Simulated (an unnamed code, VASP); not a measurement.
# AgIr2 (Ir-Ag-Ir stack, (100) layers): VASP beside the unnamed code, part 2 of 2

One calculation is typed for both programs; each brings its own data sets. How far apart do they land? The cell is taken from a series of runs on this material, whose earlier steps may have relaxed, scaled, displaced or heated it; both programs get it as it stands.

VASP 6.6.1 and the unnamed code.

So far: Set-up; the unnamed code: zone-centre phonons, PBE.

### 3. VASP: zone-centre phonons, PBE

Level of this step: PBE; plane waves and PAW (Ir, Ag) (VASP).

The same cell, functional, mesh and smearing now go to VASP, with its own data sets.

Lines of VASP's logs that name or quote its potential files are left out.

INCAR

```
SYSTEM = AgIr2
PREC = Accurate
ENCUT = 500
EDIFF = 1E-08
NELM = 120
ISMEAR = 1
SIGMA = 0.2
LREAL = .FALSE.
ALGO = Normal
GGA = PE
NBANDS = 20
LASPH = .TRUE.
LORBIT = 11
LWAVE = .FALSE.
LCHARG = .FALSE.
ISIF = 2
LDIPOL = .TRUE.
IDIPOL = 3
DIPOL = 0.5 0.5 0.228
LVHAR = .TRUE.
IBRION = 8
GGA_COMPAT = .FALSE.
NELMDL = -8
KPAR = 2
```

POSCAR

```
AgIr2
1.0
    2.5716708870      0.0000000000      0.0000000000
    0.0000000000      2.5716708870      0.0000000000
    0.0000000000      0.0000000000     33.1313893308
Ir Ag
2 1
Direct
    0.0000000000      0.0000000000      0.1567467503
    0.0000000000      0.0000000000      0.2987125681
    0.5000000000      0.5000000000      0.2277296592
```

KPOINTS

```
Automatic mesh
0
Gamma
6 6 1
0 0 0
```

PAW data sets: Ir and Ag (PBE family, release 64).

The run is started by

```
$ mpirun -np 2 vasp_std
```

Numbers of over 12 decimals in the logs are rounded to 6 here.

Log:

```text
[banner, memory and clock lines left out]
running    2 mpi-ranks, on    1 nodes
 distrk:  each k-point on    1 cores,    2 groups
 distr:  one band on    1 cores,    1 groups

 POSCAR found type information on POSCAR IrAg
 POSCAR found :  2 types and       3 ions
 LDA part: xc-table for (Slater+PW92), standard interpolation
 POSCAR, INCAR and KPOINTS ok, starting setup
 FFT: planning ... GRIDC
 FFT: planning ... GRID_SOFT
 FFT: planning ... GRID
 WAVECAR not read
 entering main loop
       N       E                     dE             d eps       ncg     rms          rms(c)
DAV:   1     0.223903169437E+03    0.22390E+03   -0.10450E+04   400   0.108E+03
DAV:   2    -0.464127898600E+01   -0.22854E+03   -0.21303E+03   516   0.294E+02
DAV:   3    -0.174168898246E+02   -0.12776E+02   -0.11995E+02   460   0.708E+01
DAV:   4    -0.177160248872E+02   -0.29914E+00   -0.29416E+00   516   0.123E+01
DAV:   5    -0.177238442519E+02   -0.78194E-02   -0.78431E-02   508   0.150E+00
DAV:   6    -0.177240425852E+02   -0.19833E-03   -0.19847E-03   560   0.225E-01
DAV:   7    -0.177240475890E+02   -0.50037E-05   -0.50046E-05   508   0.262E-02
DAV:   8    -0.177240479181E+02   -0.32917E-06   -0.32927E-06   536   0.525E-03    0.155E+01
DAV:   9    -0.168128362412E+02    0.91121E+00   -0.26426E+00   480   0.167E+01    0.849E+00
DAV:  10    -0.167374975134E+02    0.75339E-01   -0.36692E-01   508   0.626E+00    0.227E+00
DAV:  11    -0.167242588890E+02    0.13239E-01   -0.10312E-01   528   0.523E+00    0.110E+00
DAV:  12    -0.167184045808E+02    0.58543E-02   -0.19052E-02   468   0.220E+00    0.144E-01
DAV:  13    -0.167184245490E+02   -0.19968E-04   -0.18756E-03   524   0.410E-01    0.723E-02
DAV:  14    -0.167183768689E+02    0.47680E-04   -0.28456E-04   500   0.228E-01    0.240E-02
[...]
DAV:  22    -0.167184086269E+02   -0.18881E-05   -0.60800E-08   340   0.859E-04    0.168E-04
DAV:  23    -0.167184093907E+02   -0.76378E-06   -0.18509E-08   332   0.637E-04    0.106E-04
DAV:  24    -0.167184098705E+02   -0.47988E-06   -0.75564E-09   292   0.236E-04    0.815E-05
DAV:  25    -0.167184102417E+02   -0.37120E-06   -0.85139E-09   300   0.307E-04    0.471E-05
DAV:  26    -0.167184103276E+02   -0.85847E-07   -0.74373E-10   308   0.983E-05    0.428E-05
DAV:  27    -0.167184104043E+02   -0.76675E-07   -0.77755E-10   264   0.104E-04    0.181E-05
DAV:  28    -0.167184104240E+02   -0.19761E-07   -0.15525E-10   280   0.464E-05    0.741E-06
DAV:  29    -0.167184104309E+02   -0.68558E-08   -0.52235E-12   256   0.300E-05
   1 F= -.16718410E+02 E0= -.16723625E+02  d E =0.156423E-01
 Linear response reoptimize wavefunctions to high precision
DAV:   1    -0.167184104351E+02   -0.42141E-08    0.38205E-11   272   0.169E-05
DAV:   2    -0.167184104352E+02   -0.11278E-09    0.34871E-11   268   0.759E-06
DAV:   3    -0.167184104351E+02    0.11642E-09    0.52777E-11   260   0.375E-06
 Linear response DOF=           4
 Linear response progress:
  Degree of freedom:   1/  4
       N       E                     dE             d eps       ncg     rms          rms(c)
RMM:   1    -0.172091075258E+00   -0.17209E+00   -0.13721E-01  1050   0.243E+00
RMM:   2    -0.172628761710E+00   -0.53769E-03   -0.42641E-03   936   0.420E-01    0.112E-01
RMM:   3    -0.172041205780E+00    0.58756E-03   -0.21053E-04   909   0.102E-01    0.651E-02
[... 3 lines left out ...]
RMM:   7    -0.171518085227E+00    0.28892E-04   -0.42089E-06   936   0.120E-02    0.966E-03
RMM:   8    -0.171485800982E+00    0.32284E-04   -0.13769E-06  1013   0.741E-03    0.947E-03
RMM:   9    -0.171482911909E+00    0.28891E-05   -0.78586E-08   963   0.231E-03    0.386E-03
RMM:  10    -0.171481713771E+00    0.11981E-05   -0.10070E-08   907   0.967E-04    0.159E-03
RMM:  11    -0.171481315963E+00    0.39781E-06   -0.78661E-09  1028   0.358E-04    0.827E-04
RMM:  12    -0.171481156046E+00    0.15992E-06    0.26558E-10   981   0.107E-04    0.533E-04
RMM:  13    -0.171481096581E+00    0.59464E-07   -0.20437E-10   982   0.666E-05    0.301E-04
RMM:  14    -0.171481057613E+00    0.38968E-07    0.27639E-10   996   0.540E-05    0.105E-04
RMM:  15    -0.171481039413E+00    0.18200E-07   -0.11392E-10  1040   0.239E-05    0.548E-05
RMM:  16    -0.171481020958E+00    0.18455E-07    0.30296E-11   983   0.141E-05    0.502E-06
RMM:  17    -0.171481018264E+00    0.26944E-08   -0.54698E-10   927   0.708E-06    0.520E-06
 first order change of Fermi-energy  -0.16311E-02
 force on displaced ion       1 direction 1 :  -0.668   0.000  -0.001
 Linear response progress:
  Degree of freedom:   2/  4
       N       E                     dE             d eps       ncg     rms          rms(c)
RMM:   1    -0.160214490792E+00   -0.16021E+00    0.39998E+00  1140   0.663E+00
RMM:   2    -0.448437790718E+00   -0.28822E+00    0.31314E-01   495   0.461E+00    0.452E+00
RMM:   3    -0.345764440611E+02   -0.34128E+02   -0.51127E+00   754   0.129E+01    0.599E+01
RMM:   4    -0.199572795377E+01    0.32581E+02   -0.44350E+00   680   0.123E+01    0.267E+00
RMM:   5    -0.254296853877E+00    0.17414E+01   -0.24262E-01   525   0.547E+00    0.443E-01
RMM:   6    -0.254189722174E+00    0.10713E-03   -0.13842E-02   564   0.873E-01    0.940E-01
RMM:   7    -0.252246568631E+00    0.19432E-02   -0.73597E-04   621   0.168E-01    0.752E-01
RMM:   8    -0.249910537779E+00    0.23360E-02   -0.20009E-04   590   0.907E-02    0.498E-01
RMM:   9    -0.248767751749E+00    0.11428E-02   -0.11678E-04   646   0.618E-02    0.301E-01
RMM:  10    -0.248354682070E+00    0.41307E-03   -0.14552E-05   583   0.274E-02    0.224E-01
RMM:  11    -0.248068432632E+00    0.28625E-03   -0.18059E-05   641   0.257E-02    0.128E-01
RMM:  12    -0.247983030328E+00    0.85402E-04   -0.52736E-06   591   0.154E-02    0.768E-02
RMM:  13    -0.247968785249E+00    0.14245E-04   -0.72477E-06   641   0.151E-02    0.188E-02
RMM:  14    -0.247995184771E+00   -0.26400E-04   -0.19012E-06   612   0.711E-03    0.145E-03
[...]
RMM:  20    -0.248025195295E+00    0.11140E-05    0.90900E-08   603   0.477E-04    0.365E-04
RMM:  21    -0.248024380483E+00    0.81481E-06   -0.21158E-07   614   0.161E-04    0.156E-04
RMM:  22    -0.248022683171E+00    0.16973E-05   -0.96170E-08   672   0.141E-04    0.142E-04
RMM:  23    -0.248022303282E+00    0.37989E-06    0.61174E-09   588   0.658E-05    0.438E-05
RMM:  24    -0.248022048316E+00    0.25497E-06    0.10117E-08   653   0.399E-05    0.213E-05
RMM:  25    -0.248021931507E+00    0.11681E-06    0.34083E-09   604   0.139E-05    0.263E-05
RMM:  26    -0.248021866994E+00    0.64513E-07   -0.58458E-10   636   0.117E-05    0.166E-05
RMM:  27    -0.248021863623E+00    0.33715E-08    0.29102E-09   572   0.764E-06    0.134E-05
 first order change of Fermi-energy   0.18006E+00
 force on displaced ion       1 direction 3 :   0.000   0.000  -5.634
 Linear response progress:
  Degree of freedom:   3/  4
       N       E                     dE             d eps       ncg     rms          rms(c)
RMM:   1    -0.284496470688E+00   -0.28450E+00   -0.19562E-01  1093   0.322E+00
RMM:   2    -0.283040273219E+00    0.14562E-02   -0.81226E-04   900   0.428E-01    0.719E-02
RMM:   3    -0.282738687207E+00    0.30159E-03   -0.19998E-04   970   0.935E-02    0.400E-02
RMM:   4    -0.282406899347E+00    0.33179E-03   -0.26931E-04   951   0.885E-02    0.847E-03
RMM:   5    -0.282390825321E+00    0.16074E-04   -0.65672E-06   972   0.156E-02    0.464E-03
RMM:   6    -0.282320182234E+00    0.70643E-04   -0.84296E-07   983   0.381E-03    0.935E-04
RMM:   7    -0.282310216222E+00    0.99660E-05   -0.14058E-07  1000   0.105E-03    0.292E-04
RMM:   8    -0.282306848971E+00    0.33673E-05   -0.28207E-08   993   0.462E-04    0.789E-05
RMM:   9    -0.282305972394E+00    0.87658E-06   -0.39665E-09  1024   0.132E-04    0.282E-05
RMM:  10    -0.282305974967E+00   -0.25728E-08   -0.18515E-09  1033   0.375E-05    0.734E-06
 first order change of Fermi-energy   0.13588E-02
 force on displaced ion       3 direction 1 :  -1.491   0.000  -0.000
 Linear response progress:
  Degree of freedom:   4/  4
       N       E                     dE             d eps       ncg     rms          rms(c)
RMM:   1     0.147840855082E+00    0.14784E+00    0.89983E+00  1077   0.842E+00
RMM:   2    -0.564306826587E+00   -0.71215E+00    0.10868E+00   495   0.529E+00    0.535E+00
RMM:   3    -0.500092006446E+02   -0.49445E+02   -0.75508E+00   777   0.155E+01    0.713E+01
RMM:   4    -0.291059325380E+01    0.47099E+02   -0.68219E+00   707   0.147E+01    0.251E+00
RMM:   5    -0.341489865333E+00    0.25691E+01   -0.29999E-01   485   0.640E+00    0.111E+00
RMM:   6    -0.347789029499E+00   -0.62992E-02    0.39976E-02   578   0.981E-01    0.147E+00
RMM:   7    -0.343008188673E+00    0.47808E-02    0.64537E-03   620   0.207E-01    0.989E-01
RMM:   8    -0.338939047769E+00    0.40691E-02   -0.19400E-06   607   0.895E-02    0.679E-01
RMM:   9    -0.336181564104E+00    0.27575E-02   -0.14736E-04   654   0.756E-02    0.360E-01
RMM:  10    -0.335197621662E+00    0.98394E-03   -0.73688E-05   609   0.530E-02    0.151E-01
RMM:  11    -0.335050665498E+00    0.14696E-03   -0.21340E-05   610   0.263E-02    0.994E-02
RMM:  12    -0.334964160948E+00    0.86505E-04   -0.21707E-05   605   0.273E-02    0.189E-02
RMM:  13    -0.334967336610E+00   -0.31757E-05   -0.29736E-06   567   0.102E-02    0.457E-03
RMM:  14    -0.334980596164E+00   -0.13260E-04   -0.43469E-07   562   0.381E-03    0.224E-03
[...]
RMM:  20    -0.334997997383E+00    0.11628E-05    0.20085E-07   629   0.137E-04    0.113E-04
RMM:  21    -0.334996499711E+00    0.14977E-05    0.24560E-07   685   0.160E-04    0.571E-05
RMM:  22    -0.334996074420E+00    0.42529E-06   -0.28328E-07   645   0.672E-05    0.138E-05
RMM:  23    -0.334995799503E+00    0.27492E-06   -0.27634E-07   618   0.516E-05    0.409E-05
RMM:  24    -0.334995684168E+00    0.11534E-06   -0.97239E-08   655   0.247E-05    0.269E-05
RMM:  25    -0.334995648118E+00    0.36049E-07   -0.49103E-08   624   0.144E-05    0.411E-05
RMM:  26    -0.334995634783E+00    0.13335E-07   -0.56449E-08   638   0.132E-05    0.106E-05
RMM:  27    -0.334995639164E+00   -0.43813E-08   -0.33417E-08   545   0.696E-06    0.861E-06
 first order change of Fermi-energy  -0.61788E-01
 force on displaced ion       3 direction 3 :  -0.000   0.000  -2.228
 Linear response finished
```

From OUTCAR (step 3):

```text
ion  position               nearest neighbor table
   1  0.000  0.000  0.157-   3 2.97   3 2.97   3 2.97   3 2.97
   2  0.000  0.000  0.299-   3 2.97   3 2.97   3 2.97   3 2.97
   3  0.500  0.500  0.228-   1 2.97   2 2.97   1 2.97   2 2.97   1 2.97   2 2.97   1 2.97   2 2.97

  LATTYP: Found a simple tetragonal cell.
 ALAT       =     2.5716708870
 C/A-ratio  =    12.8832151495

 Subroutine GETGRP returns: Found 16 space group operations
 (whereof  8 operations were pure point group operations)

The static configuration has the point symmetry C_4v.
 The point group associated with its full space group is D_4h.

 Found     10 irreducible k-points:

   k-points           NKPTS =     10   k-points in BZ     NKDIM =     10   number of bands    NBANDS=     20

   dimension x,y,z NGX =    20 NGY =   20 NGZ =  250
   dimension x,y,z NGXF=    40 NGYF=   40 NGZF=  500

   ENCUT  =  500.0 eV  36.75 Ry    6.06 a.u.   4.69  4.69 60.41*2*pi/ulx,y,z

   NELECT =      29.0000    total number of electrons

 k-points in reciprocal lattice and weights: Automatic mesh
   0.00000000  0.00000000  0.00000000       0.028
   0.16666667  0.00000000  0.00000000       0.111
   0.33333333  0.00000000  0.00000000       0.111
   0.50000000  0.00000000  0.00000000       0.056
   0.16666667  0.16666667  0.00000000       0.111
   0.33333333  0.16666667  0.00000000       0.222
   0.50000000  0.16666667  0.00000000       0.111
   0.33333333  0.33333333  0.00000000       0.111
   0.50000000  0.33333333  0.00000000       0.111
   0.50000000  0.50000000  0.00000000       0.028

 dipolmoment           0.000000      0.000000     -0.000000 electrons x Angstroem

 average (electrostatic) potential at core
       1 -60.6876       2 -60.6876       3 -81.8086

  Total        0.5008384      0.5008384     -0.5697741      0.0000000      0.0000000      0.0000000
  in kB        3.6621641      3.6621641     -4.1662267      0.0000000      0.0000000      0.0000000
  external PRESSURE =       1.0527005 kB  Pullay stress =       0.0000000 kB

  energy-cutoff  :      500.00
  volume of cell :      219.11
      direct lattice vectors                 reciprocal lattice vectors
     2.571670887  0.000000000  0.000000000     0.388852246  0.000000000  0.000000000
     0.000000000  2.571670887  0.000000000     0.000000000  0.388852246  0.000000000
     0.000000000  0.000000000 33.131389331     0.000000000  0.000000000  0.030182857

 POSITION                                       TOTAL-FORCE (eV/Angst)
 -----------------------------------------------------------------------------------
      0.00000      0.00000      5.19324         0.000000      0.000000      0.115742
      0.00000      0.00000      9.89676         0.000000      0.000000     -0.115742
      1.28584      1.28584      7.54500        -0.000000      0.000000     -0.000000
 -----------------------------------------------------------------------------------
    total drift:                               -0.000000      0.000000     -0.000059

 Eigenvectors and eigenvalues of the dynamical matrix
 ----------------------------------------------------

   1 f  =    4.232914 THz    26.596181 2PiTHz  141.194801 cm-1    17.505916 meV
             X         Y         Z           dx          dy          dz
      0.000000  0.000000  5.193238     0.000000    0.000000    0.550659
      0.000000  0.000000  9.896762     0.000000    0.000000    0.550659
      1.285835  1.285835  7.545000     0.000000    0.000000   -0.627335

   2 f  =    2.182113 THz    13.710620 2PiTHz   72.787452 cm-1     9.024490 meV
             X         Y         Z           dx          dy          dz
      0.000000  0.000000  5.193238     0.000000   -0.000000   -0.707107
      0.000000  0.000000  9.896762     0.000000    0.000000    0.707107
      1.285835  1.285835  7.545000    -0.000000    0.000000    0.000000

   3 f  =    2.078582 THz    13.060115 2PiTHz   69.334026 cm-1     8.596320 meV
             X         Y         Z           dx          dy          dz
      0.000000  0.000000  5.193238    -0.198311    0.263974   -0.000000
      0.000000  0.000000  9.896762    -0.198311    0.263974    0.000000
      1.285835  1.285835  7.545000     0.531144   -0.707013    0.000000

   4 f  =    2.078582 THz    13.060115 2PiTHz   69.334026 cm-1     8.596320 meV
             X         Y         Z           dx          dy          dz
      0.000000  0.000000  5.193238     0.263974    0.198311    0.000000
      0.000000  0.000000  9.896762     0.263974    0.198311   -0.000000
      1.285835  1.285835  7.545000    -0.707013   -0.531144    0.000000

   5 f  =    0.869643 THz     5.464126 2PiTHz   29.008158 cm-1     3.596552 meV
             X         Y         Z           dx          dy          dz
      0.000000  0.000000  5.193238     0.703769   -0.068622    0.000000
      0.000000  0.000000  9.896762    -0.703769    0.068622   -0.000000
      1.285835  1.285835  7.545000    -0.000000    0.000000    0.000000

   6 f  =    0.869643 THz     5.464126 2PiTHz   29.008158 cm-1     3.596552 meV
             X         Y         Z           dx          dy          dz
      0.000000  0.000000  5.193238    -0.068622   -0.703769    0.000000
      0.000000  0.000000  9.896762     0.068622    0.703769   -0.000000
      1.285835  1.285835  7.545000     0.000000    0.000000    0.000000

   7 f/i=    0.002736 THz     0.017190 2PiTHz    0.091257 cm-1     0.011314 meV
             X         Y         Z           dx          dy          dz
      0.000000  0.000000  5.193238    -0.329617   -0.531360   -0.000000
      0.000000  0.000000  9.896762    -0.329617   -0.531360    0.000000
      1.285835  1.285835  7.545000    -0.246135   -0.396782    0.000000

   8 f/i=    0.002736 THz     0.017190 2PiTHz    0.091257 cm-1     0.011314 meV
             X         Y         Z           dx          dy          dz
      0.000000  0.000000  5.193238     0.531360   -0.329617    0.000000
      0.000000  0.000000  9.896762     0.531360   -0.329617   -0.000000
      1.285835  1.285835  7.545000     0.396782   -0.246135    0.000000

   9 f/i=    1.817375 THz    11.418902 2PiTHz   60.621096 cm-1     7.516055 meV
             X         Y         Z           dx          dy          dz
      0.000000  0.000000  5.193238     0.000000    0.000000   -0.443593
      0.000000  0.000000  9.896762     0.000000    0.000000   -0.443593
      1.285835  1.285835  7.545000     0.000000    0.000000   -0.778750

 ELASTIC MODULI CONTR FROM IONIC RELAXATION (kBar)
 Direction    XX          YY          ZZ          XY          YZ          ZX
 --------------------------------------------------------------------------------
 XX        -150.1048   -150.1048   -245.9384      0.0000      0.0000      0.0000
 YY        -150.1048   -150.1048   -245.9384      0.0000      0.0000      0.0000
 ZZ        -245.9384   -245.9384   -402.9563      0.0000      0.0000      0.0000
 XY           0.0000      0.0000      0.0000      0.0000      0.0000      0.0000
 YZ           0.0000      0.0000      0.0000      0.0000    -73.1099      0.0000
 ZX           0.0000      0.0000      0.0000      0.0000      0.0000     -7.6998
 --------------------------------------------------------------------------------

 vacuum level on the upper side and lower side of the slab         3.110         3.110
```

This run has no spin polarisation. Its electron count is odd, so without a moment it is a metal by construction. Energies printed during the response cycles are not total energies of the cell.

### 4. Differences

Known differences besides the potentials themselves: the unnamed code cuts the interaction across the vacuum, VASP repeats the sheet with a dipole correction (LDIPOL); VASP's run holds the zone centre alone; the data sets hold 53 valence electrons in the unnamed code (on its PAW soft_1 files) and 29 in VASP; the cutoff is 420 eV in the unnamed code and 500 eV in VASP. Total energies have different zeros and are not compared.

The two programs side by side:

```
                              quantity  unnamed  VASP  difference
frequency 1 of the sorted lists (cm⁻¹)     0.0  -60.6       +60.6
```

That frequency is where the two lists differ most. Here are all the zone-centre modes by rising frequency (cm⁻¹; imaginary ones negative). Three are rigid translations and should lie at zero:

```
program                                                   modes
 unnamed     0.0, 0.0, 0.0, 29.3, 29.3, 69.2, 69.2, 72.5, 150.9
   VASP  -60.6, -0.1, -0.1, 29.0, 29.0, 69.3, 69.3, 72.8, 141.2
```

Not compared: the zone-centre modes one by one (VASP has an acoustic mode far from zero). Where the cell holds vacuum, a pressure given here is an average over it and none of the material.

### 5. Outcome

```yaml
difference_in_frequency_1_of_the_sorted_lists_zone_centre_phonons_pbe: 61 cm⁻¹
```

The difference in frequency 1 of the sorted lists is 61 cm⁻¹ (zone-centre phonons, PBE). The data sets hold unlike numbers of valence electrons (53 in the unnamed code and 29 in VASP), so part of the differences may come from the potentials. What causes the difference of the zone-centre phonons, PBE pair stays open here. How closely two codes agree says nothing of how well the functional describes the real material.

### Going back: the dipole correction in a response run

The input of VASP's phonon run in step 3 combines linear response (IBRION = 8) with the dipole correction (LDIPOL). VASP doesn't warn of that, but in this version the combination can spoil the modes that move atoms along the normal. The modes show it: a free slab can be moved in any direction at no cost, so three of them must be zero, yet only two lie within 10 cm⁻¹ of zero.

The rerun leaves the dipole correction out. Changes to INCAR:

```diff
-LDIPOL = .TRUE.
-IDIPOL = 3
-DIPOL = 0.5 0.5 0.228
-LVHAR = .TRUE.
```

The runs side by side:

| run | LDIPOL |
| --- | --- |
| first run | on |
| rerun | off |
| finite displacements | on |

The modes in cm⁻¹, with imaginary ones negative and each column sorted, so that a row need not be the same vibration throughout:

| no. | first run | rerun | finite displacements | unnamed code, unchanged |
| --- | --- | --- | --- | --- |
| 1 | -60.6 | -0.1 | 0.0 | 0.0 |
| 2 | -0.1 | -0.1 | 0.0 | 0.0 |
| 3 | -0.1 | 0.0 | 0.0 | 0.0 |
| 4 | 29.0 | 29.0 | 29.1 | 29.3 |
| 5 | 29.0 | 29.0 | 29.1 | 29.3 |
| 6 | 69.3 | 69.3 | 69.3 | 69.2 |
| 7 | 69.3 | 69.3 | 69.3 | 69.2 |
| 8 | 72.8 | 72.7 | 72.7 | 72.5 |
| 9 | 141.2 | 151.3 | 151.3 | 150.9 |

Finite displacements (IBRION = 6) are an independent check, and do work with the dipole correction. Row by row, the rerun and that check differ by at most 0.2 cm⁻¹. The first run was on 2 MPI ranks of Intel Xeon Platinum 8488C (Sapphire Rapids), shared host. The new runs used another build of VASP 6.6.1, on 2 MPI ranks of AMD EPYC (Zen 3) in a virtual machine, shared host.

Row by row, the first run and the rerun differ most at no. 1 (-60.6 against -0.1 cm⁻¹) and no. 9 (141.2 against 151.3 cm⁻¹). Row by row, the rerun and the unnamed code differ by at most 0.4 cm⁻¹. The new values replace the first ones. The other numbers above are still those of the first settings.

[Lines on the potential files, build, host, timing and source positions are cut from VASP's logs without a mark.]

[Logs are printed without paths, hosts, clocks, repeated set-up lines and the standing remarks that a program may print on its own settings, such as how far it seeks lower states.]

[Hosts, paths, dates, database ids (printed as entryN), source tags and the programs' standing remarks are cut or masked in the printed files.]

[VASP runs that did not converge can be left out without a line of their own.]
